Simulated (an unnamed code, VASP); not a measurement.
**Cross-check of TiSe2 between VASP and the unnamed code**

Aim: how closely do two programs agree when they are given the same cell, functional and k mesh? The cell is taken from a series of runs on this material, whose earlier steps may have relaxed, scaled, displaced or heated it; both programs get it as it stands.

Main program and level: unnamed code; plane waves, with VASP 6.6.1 beside it; PBEsol.

## Step 1: Set-up

The cell holds 3 atoms: 1 Ti and 2 Se. Cell: a = 3.397 Å, b = 3.449 Å, c = 29.927 Å, α = 90.0°, β = 90.0°, γ = 119.5°. Vacuum lies along c.

## Step 2: unnamed code: zone-centre phonons, PBEsol

The unnamed code runs on its PAW soft_1 files.

Second derivatives magnify differences that forces hide, and they need a tight electronic threshold.

input.yaml

```yaml
crystal:
  lattice:
    - [3.3966997117, 0.0, 0.0]
    - [-1.6983498558, 3.0016614687, 0.0]
    - [0.0, 0.0, 29.9272]
  atoms:
    - { symbol: Ti, position: [0.0, 0.0, 0.3341441899] }
    - { symbol: Se, position: [0.3317313469, 0.6634626938, 0.3864948263] }
    - { symbol: Se, position: [0.6682686531, 0.3365373062, 0.2817935535] }
  periodic: [true, true, false]
kpoints:
  mp_grid: { grid: [15, 15, 1] }
hamiltonian:
  xc: pbesol
  pseudopotentials: { kind: paw, paw: { folder: soft_1 }, xc_functional: pbe }
scf:
  occupations: { method: methfessel_paxton, width: 0.2 }
output:
  eigenvalues: true
phonons:
  method: dfpt
```

Run with:

```bash
$ dft run input.yaml --threads 4 --pin off --max-ram 16384MiB --backend cpu --events-out ev --progress --plain --runs-dir out
```

Numbers of over 12 decimals in the logs are rounded to 6 here.

The program printed:

```text
Warning: crystal.symmetry: narrowed to the stabiliser of the run's FFT grids — unitary ops 4 → 2. A phonons.method: dfpt run fills in the rows of the dynamical matrix that it does not solve by its symmetry operations, which is exact only for operations that map its FFT grids onto themselves: filled in by any other, the frequencies could depend on the order in which like atoms are typed, or, by more than the grids' own error, on where the crystal sits among the grids' points. Excluded: 2 operations. The run can therefore solve more perturbations, solve them on more k-points, or both, and cost more. [rest of the remark cut]
Engine: dft, aarch64-unknown-linux-gnu
Pseudopotentials: kind: paw
Pseudopotential: Ti, paw, valence charge 12, recommended cutoff 420 eV (normal), soft_1/Ti.paw
Pseudopotential: Se, paw, valence charge 16, recommended cutoff 420 eV (normal), soft_1/Se.paw
Functional definition: PBEsol
  exchange = pbesol_x
  correlation = pbesol_c
Crystal: 3 atoms, lattice volume = 305.130 Å³
Basis set: ecut = 420 eV, 5963 PW (Γ), exchange–correlation on 48×48×432 points (8 copies of the dense FFT grid, shifted against one another)
Bands: 27, of which v1, the nominal top of the filled ones, is band 22 counted from 1 (21 counted from 0)
Symmetry: 4 space group operations
k-points: 64 of 225 (irreducible under 2 space group operations, time reversal used)
Non-local potential: Ti, projectors of the file, l = 0: 3, l = 1: 2, l = 2: 3, l = 3: 1
Non-local potential: Se, projectors of the file, l = 0: 2, l = 1: 2, l = 2: 3, l = 3: 1
PAW form: soft (Blöchl's): semilocal exchange-correlation on the pseudo side does not see the compensation charge
PAW frozen core: Ti, regenerated for the run's functional, and the local potential with it (the file was generated under x = pbe(κ = 0.804, μ = 0.219515), c = pbe(β = 0.066725))
PAW frozen core: Se, regenerated for the run's functional, and the local potential with it (the file was generated under x = pbe(κ = 0.804, μ = 0.219515), c = pbe(β = 0.066725))
PAW one-centre angular grid: Ti, 590 points (default); XC on 64 Gauss nodes
PAW one-centre angular grid: Se, 590 points (default); XC on 64 Gauss nodes
Initial density: superposition of atomic densities (neutral atoms: chi_scale 0, normalization atom)
Initial wavefunctions: pseudopotential atomic-orbital guess
Functional: x = pbesol(κ = 0.804, μ = 0.123457), c = pbesol(β = 0.046)
SCF iter   1: F=—  HF=-13326.229667 eV  |F-HF|=—  |Δ(HF+E_count)|=         —  Δρ=2.15e-2  dr2=1.88e0  ethr=3.10e-3  ⟨swp⟩=11.4  Hψ=10272  notcnv=0
preconditioner: auto → LDOS  [metal: Δε(μ)=0.024 eV  Ē_g=7.744 eV  σ=0.200 eV  W_gap=0.10  n_scr=18 (ndim 8)  ℏωp=8.5 eV  f_vac=0.763  D(μ)=0.70/eV (n_scr^D=6)  β→1.0]
SCF iter   2: F=—  HF=-13326.486492 eV  |F-HF|=—  |Δ(HF+E_count)|=   2.57e-1  S|Δr|=    0.00e0  Δρ=2.09e-2  dr2=2.56e0  ethr=3.10e-3  ⟨swp⟩=4.0  Hψ=4803  notcnv=0  defer=8
SCF iter   3: F=—  HF=-13325.652819 eV  |F-HF|=—  |Δ(HF+E_count)|=   8.34e-1  S|Δr|=    0.00e0  Δρ=2.47e-3  dr2=1.75e-2  ethr=3.10e-3  ⟨swp⟩=4.1  Hψ=3899  notcnv=0  defer=8
SCF iter   4: F=—  HF=-13325.665504 eV  |F-HF|=—  |Δ(HF+E_count)|=   1.27e-2  S|Δr|=    0.00e0  Δρ=1.44e-3  dr2=5.71e-3  ethr=3.99e-5  ⟨swp⟩=3.4  Hψ=4238  notcnv=0  defer=6
SCF iter   5: F=—  HF=-13325.664256 eV  |F-HF|=—  |Δ(HF+E_count)|=   1.25e-3  S|Δr|=    0.00e0  Δρ=7.19e-4  dr2=8.10e-4  ethr=1.30e-5  ⟨swp⟩=2.3  Hψ=2260  notcnv=0  defer=6
SCF iter   6: F=—  HF=-13325.664053 eV  |F-HF|=—  |Δ(HF+E_count)|=   2.04e-4  S|Δr|=    0.00e0  Δρ=3.18e-4  dr2=9.80e-4  ethr=1.84e-6  ⟨swp⟩=3.4  Hψ=3772  notcnv=0  defer=6
SCF iter   7: F=—  HF=-13325.663946 eV  |F-HF|=—  |Δ(HF+E_count)|=   1.07e-4  S|Δr|=    0.00e0  Δρ=3.62e-5  dr2=4.61e-6  ethr=1.84e-6  ⟨swp⟩=2.1  Hψ=2279  notcnv=0  defer=6
SCF iter   8: F=—  HF=-13325.663940 eV  |F-HF|=—  |Δ(HF+E_count)|=   5.38e-6  S|Δr|=    0.00e0  Δρ=1.03e-5  dr2=1.67e-6  ethr=1.05e-8  ⟨swp⟩=4.0  Hψ=3950  notcnv=0  defer=6
SCF iter   9: F=—  HF=-13325.663996 eV  |F-HF|=—  |Δ(HF+E_count)|=   5.61e-5  S|Δr|=    0.00e0  Δρ=2.37e-6  dr2=3.00e-8  ethr=3.79e-9  ⟨swp⟩=2.7  Hψ=2366  notcnv=0  defer=6
SCF iter  10: F=—  HF=-13325.663996 eV  |F-HF|=—  |Δ(HF+E_count)|=   8.10e-8  S|Δr|=    0.00e0  Δρ=8.91e-7  dr2=7.11e-9  ethr=6.82e-11  ⟨swp⟩=3.5  Hψ=3912  notcnv=0  defer=6
SCF iter  11: F=—  HF=-13325.663996 eV  |F-HF|=—  |Δ(HF+E_count)|=   1.71e-9  S|Δr|=    0.00e0  Δρ=1.01e-7  dr2=1.31e-10  ethr=1.62e-11  ⟨swp⟩=3.7  Hψ=3784  notcnv=0  defer=6
SCF iter  12: F=-13325.663996 eV  HF=-13325.663996 eV  |F-HF|=1.82e-10  |Δ(HF+E_count)|=   4.37e-9  S|Δr|=    0.00e0  Δρ=4.80e-8  dr2=6.32e-12  ethr=1.00e-12  ⟨swp⟩=13.3  Hψ=13660  notcnv=0
SCF 1 converged in 12 iterations: F = -13325.663996 eV  dr2 = 6.32e-12
  greatest PAW one-centre occupation: 1.000 electrons in one spin orbital (limit 2), on the Se atom at site 2 (counted from 0), in its partial waves of l = 2
DFPT response loops at Γ: preconditioner auto → none (partly filled bands, converged f_vac=0.771); β = 0.50; Broyden in place of MSR1
SCF converged after 12 iterations
Stability not checked: this state was not tested for a lower state beside it, because cold or Methfessel-Paxton smearing, or corrected tetrahedra, fill the levels in a way that the test cannot read (fill_not_monotonic; see scf.lower_state_search)
Free energy (F): -13325.663996 eV
Harris-Foulkes:  -13325.663996 eV  (|F-HF|=1.82e-10)
Internal energy: -13325.665809 eV  (E = F + TS)
E sigma→0 (E₀):  -13325.664450 eV
Entropy (-TS):   0.001813 eV (0.604 meV/atom)
Fermi energy:    -5.285079 eV
Step filling:    the computed levels leave a gap of 0.0536 eV = 0.3 smearing widths at the electron count; against every level under it full and every level over it empty, smearing changes F+E_penalty+E_count by +0.880 meV and its σ→0 estimate by +0.427 meV
--- Per-component energies (eV) ---
  E_band       = -1576.779746
  E_kinetic    = 502.472784
  E_local      = -106556.224524  (includes V_loc(G=0)·N_el)
  E_nonlocal   = -644.516313
  E_hartree    = 52999.280125
  E_xc         = -285.185954
  E_vxc        = -326.632113  (∫ρ·V_xc dr)
  E_paw        = -5188.963163  (= ΣΔE_a)
  E_vpaw       = -550.439208  (= ΣTr[D̂ρ^β])
  E_aug_tail   = -0.000782  (compensation charges beyond the density's cutoff)
  E_ewald      = 45845.315730
  E_core_change = 2.156288  (= ΣΔE_core)
  E_smearing   = 0.001813  (= −TS)
  E_closure    = 0.000000  (closes the sum)
  Σ components = -13325.663996   (vs F -13325.663996, Δ=0.00e0)
--- Band table (eV; the first three rows and the last of 64) ---
  k-point 0: bands = [... 18 lower, -7.2436, -6.9216, -4.7548, -4.6553, -4.6016, -4.5227, -4.4394, -1.5346, ... 1 higher]
  k-point 1: bands = [... 18 lower, -7.2289, -6.6851, -5.3818, -4.9991, -4.6551, -4.1657, -4.1233, -1.8337, ... 1 higher]
  k-point 2: bands = [... 18 lower, -7.1948, -6.4775, -6.3134, -5.4030, -4.7401, -3.9073, -3.8069, -2.3408, ... 1 higher]
  k-point 63: bands = [... 18 lower, -8.1638, -7.9329, -7.7487, -7.0358, -4.3324, -3.8889, -3.3116, -2.6721, ... 1 higher]
--- Phonons (Γ-DFPT): 9 representative perturbations + reference, on 64 of 225 k-points (Σ response iterations 46) ---
  ASR residual: 3.638e-5 → 0.000e0 eV/Å²; symmetrization residual: 9.188e-6 eV/Å²
  The last average, over the group as it would stand without the narrowing to the FFT grids, took up to 5.028e-6 eV/Å² of the zone centre's force constants
  ASR residual per site (eV/Å²): 3.64e-5 8.07e-6 2.69e-6
  Γ frequencies (cm⁻¹): 0.00 0.00 0.00 136.53 136.67 154.31 158.29 196.32 314.97
  non-analytic LO–TO correction: not included (Born effective charges unavailable; polar crystals: no LO–TO splitting at Γ)
```

Run time: 5.1 min. Hardware: 4 threads of Arm Neoverse N1, shared host; peak memory 2 GiB.

The column dr2 measures how far the density is from self-consistency, as an energy; F and HF (Harris–Foulkes) agree once it is small.

(Part 1 of 2 ends here.)

[Lines on the potential files, build, host, timing and source positions are cut from VASP's logs without a mark.]

[Logs are printed without paths, hosts, clocks, repeated set-up lines and the standing remarks that a program may print on its own settings, such as how far it seeks lower states.]

[Hosts, paths, dates, database ids (printed as entryN), source tags and the programs' standing remarks are cut or masked in the printed files.]

[VASP runs that did not converge can be left out without a line of their own.]
